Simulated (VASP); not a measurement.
**Mg: relaxation of cell and atoms with PBEsol**

Mg:

```
Mg
1.0
     0.00000    2.94686    2.94686
     2.94686    0.00000    2.94686
     2.94686    2.94686    0.00000
Mg
2
Direct
  0.50000 0.50000 0.50000
  0.75000 0.75000 0.75000
```

This isn't the form of Mg at room conditions, which is hcp.

```yaml
Program: VASP 6.6.1
Task: relaxation of cell and atoms
Functional: PBEsol
Potentials_or_basis: VASP PAW PBE potentials, release 64 (Mg_sv)
Cutoff: 600 eV
k_mesh: 6 × 6 × 6
Occupations: gaussian, width 0.1 eV
Spin: no spin polarisation
Dipole_correction: no
Further_INCAR_settings: ALGO = Normal; EDIFF = 1e-07; IBRION = 2; EDIFFG = -0.04; NSW = 90; ISIF = 3
```

| Quantity | Value |
| --- | --- |
| Relaxed volume | 33.62 Å³/atom |
| Relaxed cell | a = 4.565 Å, b = 4.565 Å, c = 4.565 Å, α = 60.00°, β = 60.00°, γ = 60.00° |
| Space group after relaxing (to 0.1 Å) | Fd-3m (No. 227) |
| Energy gained by relaxing | 266.3 meV/atom |
| Ionic steps | 4 |
| Pressure after relaxing | 0.0 GPa |
| Band gap on the k mesh | zero (bands 10 and 11 overlap by 4.34 eV) |

The path:
| step | energy change (eV) | largest force (eV/Å) | pressure (GPa) | volume (Å³) |
| --- | --- | --- | --- | --- |
| 1 | 0.0000 | 0.0000 | 10.94 | 51.18 |
| 2 | -0.5237 | 0.0000 | 1.38 | 65.25 |
| 3 | -0.5317 | 0.0000 | -0.44 | 67.93 |
| 4 | -0.5326 | 0.0000 | 0.02 | 67.25 |

Final structure:
```xyz
2
Lattice="0.0000 3.2276 3.2276 3.2276 0.0000 3.2276 3.2276 3.2276 0.0000" Properties=species:S:1:pos:R:3 pbc="T T T"
Mg    3.2276    3.2276    3.2276
Mg    4.8415    4.8415    4.8415
```

Levels at points of the mesh, in eV from the Fermi level:
| k point | band 7 | band 8 | band 9 | band 10 | band 11 | band 12 | band 13 | band 14 |
| --- | --- | --- | --- | --- | --- | --- | --- | --- |
| (0.00, 0.00, 0.00) | -42.94 | -42.94 | -5.51 | 3.61 | 3.61 | 3.61 | 4.63 | 4.63 |
| (0.50, 0.00, 0.00) | -42.94 | -42.94 | -3.42 | -2.25 | 2.66 | 2.66 | 4.56 | 4.58 |
| (0.50, 0.50, 0.00) | -42.94 | -42.94 | -2.16 | -2.16 | 1.04 | 1.04 | 2.50 | 2.50 |

It took 49 s on 1 thread of AMD EPYC 7R13 Processor (Zen 3), on a shared host, peak memory 0.17 GiB.

Caveat: the cutoff is under 1.25 times the usual one of these potentials, so pressure, stress and relaxed cells hold a basis-set (Pulay) error; the volume moved by over 15 % at a fixed basis, so the end points are rough; the PAW data sets were made with another functional, which shifts forces and pressure a little.

A closer look at the VASP input:

There is a fault in the input of the VASP run above. ENCUT = 600 eV leaves little margin over the default cutoff (ENMAX) of the Mg_sv potential. An incomplete basis shows most in the stress, where it acts as a false pressure (Pulay stress), and so also in a relaxed cell. The usual choice for stresses is about 1.3 times the largest ENMAX.

So the calculation was run again with this line in the INCAR, all else as before:

```
ENCUT = 650
```

|  | first run | second run |
| --- | --- | --- |
| relaxed volume per atom (Å³) | 33.62 | 35.88 |
| relaxed length of the first cell vector (Å) | 4.565 | 4.664 |

With the change the relaxed volume per atom grows by 2.26 Å³ (6.7 %). As far as this setting goes, the second run's values are the better ones. But the second run ends far from its input cell, whose plane waves it kept, so it should be relaxed again from there. The other settings and the input cell are as before, and weren't tested.

Both runs used VASP 6.6.1, the later one in a build with local bug fixes that don't change this comparison. The second took 39 s on one core of an Intel Xeon 6975P-C, on a shared host.

The run was launched with:

```sh
cat potpaw_PBE.64/Mg_sv/POTCAR > POTCAR
mpirun -np 1 vasp_std > vasp.out
```
